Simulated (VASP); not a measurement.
# Ti: surface energy and work function by face

How do surface energy, work function and relaxation of Ti depend on the face?

Method: PBE; plane waves and PAW (Ti), in VASP 6.6.1.

Most raw output is cut from this account.

## (1) The starting structure

It takes space group P6_3/mmc (No. 194, hexagonal). Conventional cell: a = 2.950 Å, b = 2.950 Å, c = 4.685 Å, α = 90.00°, β = 90.00°, γ = 120.00°. Ti has 12 Ti at 2.90 to 2.95 Å nearest.

Structure file:

```xyz
2
Lattice="2.9500 0.0000 0.0000 -1.4750 2.5548 0.0000 0.0000 0.0000 4.6846" Properties=species:S:1:pos:R:3 pbc="T T T"
Ti    0.0000    0.0000    0.0000
Ti    0.0000    1.7032    2.3423
```

## (2) The bulk reference, job relaxation, k-mesh 15×15×8

The bulk crystal is relaxed first, so that the slabs are cut at this functional's lattice.

INCAR reads:

```
SYSTEM = Ti
PREC = Accurate
ENCUT = 420
EDIFF = 1E-06
NELM = 120
ISMEAR = 1
SIGMA = 0.15
LREAL = .FALSE.
ALGO = Normal
GGA = PE
NBANDS = 10
LASPH = .TRUE.
LORBIT = 11
LWAVE = .FALSE.
LCHARG = .FALSE.
KPAR = 4
IBRION = 2
NSW = 30
ISIF = 3
EDIFFG = -0.01
POTIM = 0.4
```

POSCAR reads:

```
Ti
1.0
    2.9500000000      0.0000000000      0.0000000000
   -1.4750000000      2.5547749412      0.0000000000
    0.0000000000      0.0000000000      4.6846000000
Ti
2
Direct
    0.0000000000      0.0000000000      0.0000000000
    0.3333333333      0.6666666667      0.5000000000
```

KPOINTS reads:

```
Automatic mesh
0
Gamma
15 15 8
0 0 0
```

Potentials, in the order of the species: Ti (PBE family, release 64).

The run is started by

```bash
> mpirun -np 4 vasp_std
```

Elapsed: 12 s, on 4 MPI ranks of Intel Xeon 6975P-C (Granite Rapids), shared host; peak memory 0.59 GiB; 46 s of CPU time.

The data set Ti keeps the semicore shell frozen, which is cheaper and a little less accurate. The run keeps the 24 symmetry operations of its start, so it cannot find a distortion of lower symmetry.

Step by step:

```csv
step,energy less that of the first step (eV),largest force (eV/Å),pressure (GPa),volume (Å³)
1,0.0000,0.0000,-3.39,35.31
2,-0.0096,0.0000,1.55,33.80
3,-0.0116,0.0000,0.03,34.24
4,-0.0116,0.0000,-0.06,34.26
5,-0.0117,0.0000,-0.05,34.26
6,-0.0117,0.0000,-0.06,34.26
```

```csv
"conventional cell, symmetrised",before,after,change
a (Å),2.950,2.925,-0.9 %
b (Å),2.950,2.925,-0.9 %
c (Å),4.685,4.625,-1.3 %
volume (Å³/atom),17.65,17.13,-3.0 %
```

Final coordinates:

```xyz
2
Lattice="2.9247 0.0000 0.0000 -1.4624 2.5329 0.0000 0.0000 0.0000 4.6245" Properties=species:S:1:pos:R:3 pbc="T T T"
Ti    0.0000    0.0000    0.0000
Ti    0.0000    1.6886    2.3123
```

This step gave:

* electronic cycles: 35
* electrons: 8
* free energy (TOTEN): -15.52 eV
* energy at zero smearing: -15.53 eV
* Fermi energy: 3.149 eV
* labelled metallic, from the levels on this mesh: yes

The run ended after 6 ionic steps, 0.012 eV below its first step, once forces and stress met EDIFFG = -0.01.

Energy at zero smearing: -15.52519 eV.

## (3) The bulk reference, job self-consistent run, k-mesh 18×18×10

INCAR reads:

```
SYSTEM = Ti
PREC = Normal
ENCUT = 320
EDIFF = 1E-06
NELM = 120
ISMEAR = 1
SIGMA = 0.15
LREAL = .FALSE.
ALGO = Fast
GGA = PE
NBANDS = 10
LASPH = .TRUE.
LORBIT = 11
LWAVE = .FALSE.
LCHARG = .FALSE.
KPAR = 4
```

POSCAR reads:

```
Ti
1.0
    2.9247316052      0.0000000000      0.0000000000
   -1.4623658026      2.5328918694      0.0000000000
    0.0000000000      0.0000000000      4.6245123023
Ti
2
Direct
    0.0000000000      0.0000000000      0.0000000000
    0.3333333333      0.6666666667      0.5000000000
```

KPOINTS reads:

```
Automatic mesh
0
Gamma
18 18 10
0 0 0
```

The run is started by

```bash
> mpirun -np 4 vasp_std
```

The job ended after 4 s (4 MPI ranks; peak memory 0.52 GiB).

This step gave:

* electronic cycles: 15
* Fermi energy: 3.151 eV

Energy at zero smearing: -15.52567 eV.

The run ends at a pressure of -0.07 GPa.

## (4) Relaxing the slab, 8 atoms, face Ti(0001)

System of this step: Ti(0001). The cell holds 8 atoms: 8 Ti. Cell: a = 2.925 Å, b = 2.925 Å, c = 31.186 Å, α = 90.0°, β = 90.0°, γ = 60.0°. It derives from Ti. 8 layers of hcp Ti, cut at this functional's lattice. Vacuum lies along c.

All atoms relax at the fixed cell.

INCAR reads:

```
SYSTEM = Ti
PREC = Normal
ENCUT = 320
EDIFF = 1E-05
NELM = 120
ISMEAR = 1
SIGMA = 0.15
LREAL = .FALSE.
ALGO = Fast
GGA = PE
NBANDS = 24
LASPH = .TRUE.
LORBIT = 11
LWAVE = .FALSE.
LCHARG = .FALSE.
KPAR = 4
IBRION = 2
NSW = 40
ISIF = 2
EDIFFG = -0.03
POTIM = 0.4
MAXMIX = 40
```

POSCAR reads:

```
Ti
1.0
    2.9247316052      0.0000000000      0.0000000000
    1.4623658026      2.5328918694      0.0000000000
    0.0000000000      0.0000000000     31.1857930580
Ti
8
Direct
    0.6666666700      0.6666666700      0.2404941200
    0.0000000000      0.0000000000      0.3146386600
    0.6666666700      0.6666666700      0.3887832000
    0.0000000000      0.0000000000      0.4629277300
    0.6666666700      0.6666666700      0.5370722700
    0.0000000000      0.0000000000      0.6112168000
    0.6666666700      0.6666666700      0.6853613400
    0.0000000000      0.0000000000      0.7595058800
```

KPOINTS reads:

```
Automatic mesh
0
Gamma
12 12 1
0 0 0
```

The run is started by

```bash
> mpirun -np 4 vasp_std
```

Run time: 58 s. Hardware: 4 MPI ranks; peak memory 0.76 GiB.

The run keeps the 12 symmetry operations of its start, so it cannot find a distortion of lower symmetry.

The steps of the relaxation:

```csv
step,energy less that of the first step (eV),largest force (eV/Å)
1,0.0000,0.6434
2,-0.0545,0.5089
3,-0.1142,0.1885
4,-0.1167,0.0906
5,-0.1171,0.0587
6,-0.1181,0.0456
7,-0.1196,0.0251
```

The atoms that moved most (Å):

```csv
atom,dx,dy,dz,length
Ti1,0.000,0.000,0.089,0.089
Ti8,0.000,0.000,-0.089,0.089
Ti2,0.000,0.000,-0.081,0.081
Ti7,0.000,0.000,0.081,0.081
Ti5,0.000,0.000,0.007,0.007
Ti4,0.000,0.000,-0.007,0.007
```

Final coordinates:

```cif
data_structure
_symmetry_space_group_name_H-M 'P 1'
_symmetry_Int_Tables_number 1
_cell_length_a 2.9247
_cell_length_b 2.9247
_cell_length_c 31.1858
_cell_angle_alpha 90.000
_cell_angle_beta 90.000
_cell_angle_gamma 60.000
_cell_volume 231.03
loop_
_atom_site_label
_atom_site_type_symbol
_atom_site_fract_x
_atom_site_fract_y
_atom_site_fract_z
_atom_site_occupancy
Ti1 Ti 0.66667 0.66667 0.24334 1
Ti2 Ti 0.00000 0.00000 0.31204 1
Ti3 Ti 0.66667 0.66667 0.38870 1
Ti4 Ti 0.00000 0.00000 0.46269 1
Ti5 Ti 0.66667 0.66667 0.53731 1
Ti6 Ti 0.00000 0.00000 0.61130 1
Ti7 Ti 0.66667 0.66667 0.68796 1
Ti8 Ti 0.00000 0.00000 0.75666 1
```

Numbers from this step:

| Property | Result |
| --- | --- |
| electronic cycles | 122 |
| electrons | 32 |
| free energy (TOTEN) | -60.2837 eV |
| energy at zero smearing | -60.2843 eV |
| Fermi energy | 0.1748 eV |

The run ended after 7 ionic steps, 0.120 eV below its first step, once the forces on the free atoms met EDIFFG = -0.03.

The program warns that the highest band is occupied in this run, so too few bands may distort its numbers.

(Continued.)

[Lines on the potential files, build, host, timing and source positions are cut from VASP's logs without a mark.]

[Logs are printed without paths, hosts, clocks, repeated set-up lines and the standing remarks that a program may print on its own settings, such as how far it seeks lower states.]

[Hosts, paths, dates, database ids (printed as entryN), source tags and the programs' standing remarks are cut or masked in the printed files.]

[Runs that stopped without an error message from VASP are left out.]

[In band tables of VASP the shares of atoms and orbitals are scaled to a sum of 1 inside the atoms' spheres.]
